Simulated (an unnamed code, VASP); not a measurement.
# SiC (Moissanite 3C) in two plane-wave programs, part 2 of 2

Aim: how closely do two programs agree when they are given the same cell, functional and k mesh? The cell is taken from a series of runs on this material, whose earlier steps may have relaxed, scaled, displaced or heated it; both programs get it as it stands.

VASP 6.6.1 and the unnamed code.

So far: Starting point; the unnamed code: G0W0 gap, PBE0 form with 30 % exact exchange.

### 3. VASP: G0W0 gap, PBE0 form with 30 % exact exchange

Level of this step: G0W0 on PBE0; plane waves and PAW (Si_GW, C_GW) (VASP).

The same cell, functional and mesh now go to VASP, with its own data sets.

Lines of VASP's logs that name or quote its potential files are left out.

The run reads the wave functions of an earlier VASP run, which isn't shown here.

Contents of INCAR:

```
SYSTEM = SiC
PREC = Accurate
ENCUT = 440
ISMEAR = 0
SIGMA = 0.01
LREAL = .FALSE.
LHFCALC = .TRUE.
AEXX = 0.25
GGA = PE
LASPH = .TRUE.
NBANDS = 96
PRECFOCK = Fast
ALGO = EVGW0
NELMGW = 1
ENCUTGW = 150
NOMEGA = 64
NBANDSGW = 16
LWAVE = .FALSE.
LCHARG = .FALSE.
```

Contents of POSCAR:

```
SiC
1.0
    0.0000000000      2.1790000000      2.1790000000
    2.1790000000      0.0000000000      2.1790000000
    2.1790000000      2.1790000000      0.0000000000
Si C
1 1
Direct
    0.0000000000      0.0000000000      0.0000000000
    0.2500000000      0.2500000000      0.2500000000
```

Contents of KPOINTS:

```
Automatic mesh
0
Gamma
8 8 8
0 0 0
```

The projector-augmented-wave data sets are Si_GW and C_GW (PBE family, release 64).

On the command line:

```sh
mpirun -np 8 vasp_std
```

Numbers of over 12 decimals in the logs are rounded to 6 here.

Output:

```text
[banner, memory and clock lines left out]
running    8 mpi-ranks, on    1 nodes
 distrk:  each k-point on    8 cores,    1 groups
 distr:  one band on    1 cores,    8 groups

 POSCAR found type information on POSCAR SiC
 POSCAR found :  2 types and       2 ions
|                                                                             |
|           W    W    AA    RRRRR   N    N  II  N    N   GGGG   !!!           |
|           W    W   A  A   R    R  NN   N  II  NN   N  G    G  !!!           |
|           W    W  A    A  R    R  N N  N  II  N N  N  G       !!!           |
|           W WW W  AAAAAA  RRRRR   N  N N  II  N  N N  G  GGG   !            |
|           WW  WW  A    A  R   R   N   NN  II  N   NN  G    G                |
|           W    W  A    A  R    R  N    N  II  N    N   GGGG   !!!           |
|                                                                             |
|     For optimal performance we recommend to set                             |
|       NCORE = 2 up to number-of-cores-per-socket                            |
|     NCORE specifies how many cores store one orbital (NPAR=cpu/NCORE).      |
|     This setting can greatly improve the performance of VASP for DFT.       |
|     The default, NCORE=1 might be grossly inefficient on modern             |
|     multi-core architectures or massively parallel machines. Do your [...]  |
|     Unfortunately you need to use the default for GW and RPA                |
|     calculations (for HF NCORE is supported but not extensively tested      |
|     yet).                                                                   |
|                                                                             |

|                                                                             |
|           W    W    AA    RRRRR   N    N  II  N    N   GGGG   !!!           |
|           W    W   A  A   R    R  NN   N  II  NN   N  G    G  !!!           |
|           W    W  A    A  R    R  N N  N  II  N N  N  G       !!!           |
|           W WW W  AAAAAA  RRRRR   N  N N  II  N  N N  G  GGG   !            |
|           WW  WW  A    A  R   R   N   NN  II  N   NN  G    G                |
|           W    W  A    A  R    R  N    N  II  N    N   GGGG   !!!           |
|                                                                             |
|     The default for ENCUTGWSOFT is different in this version of VASP.       |
|     please manually set ENCUTGWSOFT =150 in the INCAR file.                 |
|                                                                             |

 LDA part: xc-table for (Slater+PW92), standard interpolation
 found WAVECAR, reading the header
 POSCAR, INCAR and KPOINTS ok, starting setup
 FFT: planning ... GRIDC
 FFT: planning ... GRID_SOFT
 FFT: planning ... GRID
 reading WAVECAR
 the WAVECAR file was read successfully
 initial charge from wavefunction

 The Fermi energy was updated, please check that it is located mid-gap
 values below the HOMO (VB) or above the LUMO (CB) will cause erroneous energies
 E-fermi :   8.2547

 calculate exact exchange contribution
 the WAVEDER file was read successfully
energies w=
    0.000    0.000    0.645    0.000    1.288    0.000    1.928    0.000
    2.564    0.000    3.195    0.000    3.819    0.000    4.436    0.000
    5.045    0.000    5.646    0.000    6.239    0.000    6.824    0.000
    7.400    0.000    7.969    0.000    8.531    0.000    9.086    0.000
    9.635    0.000   10.180    0.000   10.720    0.000   11.257    0.000
   11.793    0.000   12.327    0.000   12.862    0.000   13.398    0.000
   13.937    0.000   14.481    0.000   15.030    0.000   15.586    0.000
   16.152    0.000   16.729    0.000   17.318    0.000   17.923    0.000
   18.545    0.000   19.187    0.000   19.852    0.000   20.544    0.000
   21.266    0.000   22.022    0.000   22.818    0.000   23.657    0.000
   24.549    0.000   25.499    0.000   26.516    0.000   27.610    0.000
   28.795    0.000   30.084    0.000   31.496    0.000   33.051    0.000
   34.778    0.000   36.710    0.000   38.889    0.000   41.369    0.000
   44.222    0.000   47.541    0.000   51.455    0.000   56.142    0.000
   61.854    0.000   68.972    0.000   78.079    0.000   90.136    0.000
  106.830    0.000  131.432    0.000  171.219    0.000  246.320    0.000
 responsefunction array rank=      96
 LDA part: xc-table for (Slater+PW92), standard interpolation

 allocating   8 responsefunctions rank=    96
 shmem allocating  64 responsefunctions rank=    96
 response function shared by NCSHMEM nodes    1
 Doing            8  frequencies on each core in blocks of           64
NQ=   1    0.0000    0.0000    0.0000,
|.........|.........|.........|.........|.........|.........|.........|.........
 performed        465000 updates of chi_q(r,r)
 total number of BLAS operations         15.75 Gflops
NQ=   2    0.1250    0.0000    0.0000,
|.........|.........|.........|.........|.........|.........|.........|.........
 performed       1357000 updates of chi_q(r,r)
 total number of BLAS operations         64.96 Gflops
NQ=   3    0.2500    0.0000    0.0000,
|.........|.........|.........|.........|.........|.........|.........|.........
 performed       2249000 updates of chi_q(r,r)
 total number of BLAS operations        114.17 Gflops
NQ=   4    0.3750    0.0000    0.0000,
|.........|.........|.........|.........|.........|.........|.........|.........
 performed       3141000 updates of chi_q(r,r)
 total number of BLAS operations        170.75 Gflops
NQ=   5    0.5000    0.0000    0.0000,
|.........|.........|.........|.........|.........|.........|.........|.........
 performed       3861000 updates of chi_q(r,r)
 total number of BLAS operations        217.47 Gflops
NQ=   6    0.1250    0.1250    0.0000,
|.........|.........|.........|.........|.........|.........|.........|.........
 performed       4729000 updates of chi_q(r,r)
 total number of BLAS operations        263.05 Gflops
NQ=   7    0.2500    0.1250    0.0000,
|.........|.........|.........|.........|.........|.........|.........|.........
 performed       6248000 updates of chi_q(r,r)
 total number of BLAS operations        348.82 Gflops
NQ=   8    0.3750    0.1250    0.0000,
|.........|.........|.........|.........|.........|.........|.........|.........
 performed       7767000 updates of chi_q(r,r)
 total number of BLAS operations        436.66 Gflops
NQ=   9    0.5000    0.1250    0.0000,
|.........|.........|.........|.........|.........|.........|.........|.........
 performed       9286000 updates of chi_q(r,r)
 total number of BLAS operations        524.49 Gflops
NQ=  10   -0.3750    0.1250    0.0000,
|.........|.........|.........|.........|.........|.........|.........|.........
 performed      10805000 updates of chi_q(r,r)
 total number of BLAS operations        610.27 Gflops
NQ=  11   -0.2500    0.1250    0.0000,
|.........|.........|.........|.........|.........|.........|.........|.........
 performed      12324000 updates of chi_q(r,r)
 total number of BLAS operations        694.02 Gflops
NQ=  12   -0.1250    0.1250    0.0000,
|.........|.........|.........|.........|.........|.........|.........|.........
 performed      13548000 updates of chi_q(r,r)
 total number of BLAS operations        758.30 Gflops
NQ=  13    0.2500    0.2500    0.0000,
|.........|.........|.........|.........|.........|.........|.........|.........
 performed      14416000 updates of chi_q(r,r)
 total number of BLAS operations        807.32 Gflops
NQ=  14    0.3750    0.2500    0.0000,
|.........|.........|.........|.........|.........|.........|.........|.........
 performed      15935000 updates of chi_q(r,r)
 total number of BLAS operations        897.23 Gflops
NQ=  15    0.5000    0.2500    0.0000,
|.........|.........|.........|.........|.........|.........|.........|.........
 performed      17454000 updates of chi_q(r,r)
 total number of BLAS operations        993.53 Gflops
NQ=  16   -0.3750    0.2500    0.0000,
|.........|.........|.........|.........|.........|.........|.........|.........
 performed      18973000 updates of chi_q(r,r)
 total number of BLAS operations       1087.67 Gflops
NQ=  17   -0.2500    0.2500    0.0000,
|.........|.........|.........|.........|.........|.........|.........|.........
 performed      20197000 updates of chi_q(r,r)
 total number of BLAS operations       1165.28 Gflops
NQ=  18    0.3750    0.3750    0.0000,
|.........|.........|.........|.........|.........|.........|.........|.........
 performed      21065000 updates of chi_q(r,r)
 total number of BLAS operations       1219.07 Gflops
NQ=  19    0.5000    0.3750    0.0000,
|.........|.........|.........|.........|.........|.........|.........|.........
 performed      22584000 updates of chi_q(r,r)
 total number of BLAS operations       1313.22 Gflops
NQ=  20   -0.3750    0.3750    0.0000,
|.........|.........|.........|.........|.........|.........|.........|.........
 performed      23808000 updates of chi_q(r,r)
 total number of BLAS operations       1387.38 Gflops
NQ=  21    0.5000    0.5000    0.0000,
|.........|.........|.........|.........|.........|.........|.........|.........
 performed      24445000 updates of chi_q(r,r)
 total number of BLAS operations       1430.57 Gflops
NQ=  22    0.3750    0.2500    0.1250,
|.........|.........|.........|.........|.........|.........|.........|.........
 performed      26136000 updates of chi_q(r,r)
 total number of BLAS operations       1528.35 Gflops
NQ=  23    0.5000    0.2500    0.1250,
|.........|.........|.........|.........|.........|.........|.........|.........
 performed      28085000 updates of chi_q(r,r)
 total number of BLAS operations       1643.71 Gflops
NQ=  24   -0.3750    0.2500    0.1250,
|.........|.........|.........|.........|.........|.........|.........|.........
 performed      29666000 updates of chi_q(r,r)
 total number of BLAS operations       1746.16 Gflops
NQ=  25    0.5000    0.3750    0.1250,
|.........|.........|.........|.........|.........|.........|.........|.........
 performed      31357000 updates of chi_q(r,r)
 total number of BLAS operations       1843.94 Gflops
NQ=  26   -0.3750    0.3750    0.1250,
|.........|.........|.........|.........|.........|.........|.........|.........
 performed      33306000 updates of chi_q(r,r)
 total number of BLAS operations       1975.96 Gflops
NQ=  27   -0.2500    0.3750    0.1250,
|.........|.........|.........|.........|.........|.........|.........|.........
 performed      34887000 updates of chi_q(r,r)
 total number of BLAS operations       2078.41 Gflops
NQ=  28   -0.3750    0.5000    0.1250,
|.........|.........|.........|.........|.........|.........|.........|.........
 performed      36114000 updates of chi_q(r,r)
 total number of BLAS operations       2154.47 Gflops
NQ=  29   -0.2500    0.5000    0.2500,
|.........|.........|.........|.........|.........|.........|.........|.........
 performed      36970000 updates of chi_q(r,r)
 total number of BLAS operations       2202.80 Gflops
 resolving degeneracies of screened two electron integrals

 calculate QP shifts <psi_nk| G(iteration)W_0 |psi_nk>: iteration 1
 entering main loop
```

Hardware: 8 MPI ranks of AMD EPYC 9R45 (Zen 5), shared host.

Parts of OUTCAR (step 3):

```text
ion  position               nearest neighbor table
   1  0.000  0.000  0.000-   2 1.89   2 1.89   2 1.89   2 1.89
   2  0.250  0.250  0.250-   1 1.89   1 1.89   1 1.89   1 1.89

  LATTYP: Found a face centered cubic cell.
 ALAT       =     4.3580000000

 Subroutine GETGRP returns: Found 24 space group operations
 (whereof 24 operations were pure point group operations)

The static configuration has the point symmetry T_d .

 Found     29 irreducible k-points:

   k-points           NKPTS =     29   k-points in BZ     NKDIM =    512   number of bands    NBANDS=     96

   dimension x,y,z NGX =    24 NGY =   24 NGZ =   24
   dimension x,y,z NGXF=    48 NGYF=   48 NGZF=   48

   ENCUT  =  440.0 eV  32.34 Ry    5.69 a.u.   5.27  5.27  5.27*2*pi/ulx,y,z

   NELECT =       8.0000    total number of electrons

  energy-cutoff  :      440.00
  volume of cell :       20.69
      direct lattice vectors                 reciprocal lattice vectors
     0.000000000  2.179000000  2.179000000    -0.229463056  0.229463056  0.229463056
     2.179000000  0.000000000  2.179000000     0.229463056 -0.229463056  0.229463056
     2.179000000  2.179000000  0.000000000     0.229463056  0.229463056 -0.229463056

 k-points in reciprocal lattice and weights: Automatic mesh
   0.00000000  0.00000000  0.00000000       0.002
   0.12500000  0.00000000  0.00000000       0.016
   0.25000000  0.00000000  0.00000000       0.016
   0.37500000  0.00000000  0.00000000       0.016
   0.50000000  0.00000000  0.00000000       0.008
   0.12500000  0.12500000  0.00000000       0.012
   0.25000000  0.12500000  0.00000000       0.047
   0.37500000  0.12500000  0.00000000       0.047
   0.50000000  0.12500000  0.00000000       0.047
[...]
-0.37500000  0.50000000  0.12500000       0.023
  -0.25000000  0.50000000  0.25000000       0.012

 E-fermi :   8.2547

 QP shifts <psi_nk| G(iteration)W_0 |psi_nk>: iteration 1
 for sc-GW calculations column KS-energies equals QP-energies in previous step
 and V_xc(KS)=  KS-energies - (<T + V_ion + V_H > + <T+V_H+V_ion>^1  + <V_x>^1)
 k-point   1 :       0.0000    0.0000    0.0000
  band No.  KS-energies  QP-energies   sigma(KS)   V_xc(KS)     V^pw_x(r,r')   Z            occupation Imag(sigma)
      1     -10.2591      -9.6829     -14.6342     -15.3977     -21.7347       0.7547       2.0000       1.1720
      2       6.7779       6.8535     -15.6726     -15.7649     -17.4545       0.8198       2.0000       0.0428
      3       6.7779       6.8535     -15.6726     -15.7649     -17.4545       0.8198       2.0000       0.0428
      4       6.7779       6.8535     -15.6726     -15.7649     -17.4545       0.8198       2.0000       0.0428
      5      15.0467      14.9265     -12.1252     -11.9771      -7.2199       0.8121       0.0000      -0.0752
      6      16.1085      16.0400     -10.5415     -10.4584      -5.7331       0.8236       0.0000      -0.0733
      7      16.1085      16.0400     -10.5415     -10.4584      -5.7331       0.8236       0.0000      -0.0733
      8      16.1085      16.0400     -10.5415     -10.4584      -5.7331       0.8236       0.0000      -0.0733
    ...

 k-point   2 :       0.1250    0.0000    0.0000
  band No.  KS-energies  QP-energies   sigma(KS)   V_xc(KS)     V^pw_x(r,r')   Z            occupation Imag(sigma)
      1      -9.9283      -9.3541     -14.6549     -15.4139     -21.6763       0.7565       2.0000       1.1287
      2       5.1511       5.2065     -15.2295     -15.2978     -17.3380       0.8127       2.0000       0.0480
      3       6.5570       6.6282     -15.5955     -15.6824     -17.4163       0.8186       2.0000       0.0431
      4       6.5570       6.6282     -15.5955     -15.6824     -17.4163       0.8186       2.0000       0.0431
      5      15.2583      15.1474     -11.4077     -11.2722      -6.5866       0.8184       0.0000      -0.0734
      6      16.4974      16.4239     -10.6129     -10.5234      -5.6957       0.8207       0.0000      -0.0774
      7      16.4974      16.4239     -10.6129     -10.5234      -5.6957       0.8207       0.0000      -0.0774
      8      16.7299      16.6616     -11.6001     -11.5159      -6.5568       0.8110       0.0000      -0.0822
    ...

 k-point   3 :       0.2500    0.0000    0.0000
  band No.  KS-energies  QP-energies   sigma(KS)   V_xc(KS)     V^pw_x(r,r')   Z            occupation Imag(sigma)
      1      -8.9610      -8.3919     -14.7336     -15.4839     -21.5313       0.7585       2.0000       1.0043
      2       2.0348       2.1107     -14.7240     -14.8200     -17.6884       0.7904       2.0000       0.0780
      3       6.1105       6.1728     -15.4883     -15.5646     -17.4051       0.8166       2.0000       0.0441
      4       6.1105       6.1728     -15.4883     -15.5646     -17.4051       0.8166       2.0000       0.0441
      5      14.7252      14.6278     -11.1569     -11.0388      -6.4959       0.8244       0.0000      -0.0678
      6      16.7635      16.6739     -10.4894     -10.3799      -5.4940       0.8192       0.0000      -0.0816
      7      16.7635      16.6739     -10.4894     -10.3799      -5.4940       0.8192       0.0000      -0.0816
      8      18.4189      18.2933     -11.8532     -11.6951      -6.2430       0.7940       0.0000      -0.1189
    ...

 k-point   4 :       0.3750    0.0000    0.0000
  band No.  KS-energies  QP-energies   sigma(KS)   V_xc(KS)     V^pw_x(r,r')   Z            occupation Imag(sigma)
      1      -7.4950      -6.9497     -14.9899     -15.7114     -21.4563       0.7558       2.0000       0.8178
      2      -0.9910      -0.8272     -14.2069     -14.4203     -18.0741       0.7674       2.0000       0.1632
      3       5.7474       5.8030     -15.4418     -15.5099     -17.4471       0.8159       2.0000       0.0449
      4       5.7474       5.8030     -15.4418     -15.5099     -17.4471       0.8159       2.0000       0.0449
      5      14.2872      14.1966     -11.2326     -11.1230      -6.6614       0.8268       0.0000      -0.0648
      6      16.2810      16.1815     -10.2217     -10.1010      -5.3500       0.8243       0.0000      -0.0778
      7      16.2810      16.1815     -10.2217     -10.1010      -5.3500       0.8243       0.0000      -0.0778
      8      19.0960      18.8606     -10.9836     -10.6850      -5.1129       0.7881       0.0000      -0.1464
    ...

[... 4 further parts left out ...]
```

### 4. Differences

Known differences besides the potentials themselves: exact exchange at q = 0 is treated differently, which shows on coarse meshes; VASP keeps PBE cores, the unnamed code makes them for the functional; fixed occupations in the unnamed code, narrow Gaussian smearing in VASP; the cutoff is 420 eV in the unnamed code and 440 eV in VASP; the unnamed code integrates over frequency by contour deformation, VASP on a grid of NOMEGA points; the unnamed code's G0W0 levels solve the quasiparticle equation, VASP's are linearised. Total energies have different zeros and are not compared.

Compared:

| quantity | unnamed code | VASP | difference |
| --- | --- | --- | --- |
| G0W0 gap on the mesh (eV) | 2.83 | 2.73 | +0.11 |
| Kohn-Sham gap under it (eV) | 3.28 | 2.95 | +0.32 |

### 5. Results

- difference in G0W0 gap on the mesh (G0W0 gap, PBE0 form with 30 % exact exchange): 0.11 eV

In words: The difference in G0W0 gap on the mesh is 0.11 eV (G0W0 gap, PBE0 form with 30 % exact exchange). Such differences can come from data sets, numerical settings and the points named under the comparisons, not from the functional's error against experiment.

### Correction: the share of exact exchange, and the frequency grid

The two programs did not start from the same functional. The comparison was meant to have 30 % exact exchange, as the headings say and as the unnamed code was given, but the INCAR of VASP's run of step 3 has AEXX = 0.25. That is a valid input, so VASP had no reason to object, and the first comparison says nothing about the programs. The ground state, the empty bands and the GW step all have to be run again with the right share.

The frequency grid is coarse too. The input set NOMEGA = 64 and nothing else about the grid, which reaches 246 eV with a spacing of 0.54 eV near 10 eV. Unless CSHIFT is set, fewer frequencies also mean a wider broadening of the response, and a wide broadening shifts the quasiparticle levels.

The rerun takes more frequencies, sets the end of the grid's dense part (OMEGAMAX), and fixes CSHIFT so that grid and broadening can be tested one at a time. After a fresh ground state and empty bands, the GW step runs with these changes:

```diff
-AEXX = 0.25
+AEXX = 0.3
-NOMEGA = 64
+NOMEGA = 384
+MAXMEM = 1400
+OMEGAMAX = 30
+CSHIFT = 0.2
```

MAXMEM only caps each rank's memory. The series that tests it:

| run | NOMEGA | OMEGAMAX (eV) | CSHIFT (eV) | spacing near 10 eV (eV) | gap (eV) |
| --- | --- | --- | --- | --- | --- |
| first run | 64 | default | default | 0.54 | 2.726 |
| with AEXX mended | 64 | default | default | 0.55 | 2.834 |
| test | 192 | 30 | 0.4 | 0.30 | 2.832 |
| test | 192 | 30 | 0.2 | 0.30 | 2.824 |
| rerun | 384 | 30 | 0.2 | 0.15 | 2.824 |

Doubling the grid from 192 to 384 points moves the gap by under 1 meV. Halving the broadening from 0.4 to 0.2 eV moves it by 8 meV. That leaves about 0.02 eV of doubt from the frequency integration. The first run was on 8 MPI ranks of AMD EPYC 9R45 (Zen 5), shared host. The new runs used another build of VASP 6.6.1, on 8 MPI ranks of AMD EPYC (Zen 4) in a virtual machine, shared host.

The quasiparticle gap on this mesh is 2.82 eV, not 2.73 eV: the first set-up put it 0.10 eV (3 %) too low. The smallest direct gap goes from 6.29 to 6.41 eV. The reruns keep the bands, response cutoff and k mesh of the first, so they say nothing about convergence in those.

Beside the unnamed code, whose run is unchanged:

| quantity (eV) | unnamed code | VASP, first | VASP, rerun | difference, first | difference, rerun |
| --- | --- | --- | --- | --- | --- |
| G0W0 gap | 2.83 | 2.73 | 2.82 | +0.11 | +0.01 |
| starting gap | 3.28 | 2.95 | 3.28 | +0.32 | -0.01 |

The two programs' G0W0 gaps were 0.11 eV apart, and now are 0.01 eV apart. Most of the first difference came from VASP's set-up.

[Lines on the potential files, build, host, timing and source positions are cut from VASP's logs without a mark.]

[Logs are printed without paths, hosts, clocks, repeated set-up lines and the standing remarks that a program may print on its own settings, such as how far it seeks lower states.]

[Hosts, paths, dates, database ids (printed as entryN), source tags and the programs' standing remarks are cut or masked in the printed files.]
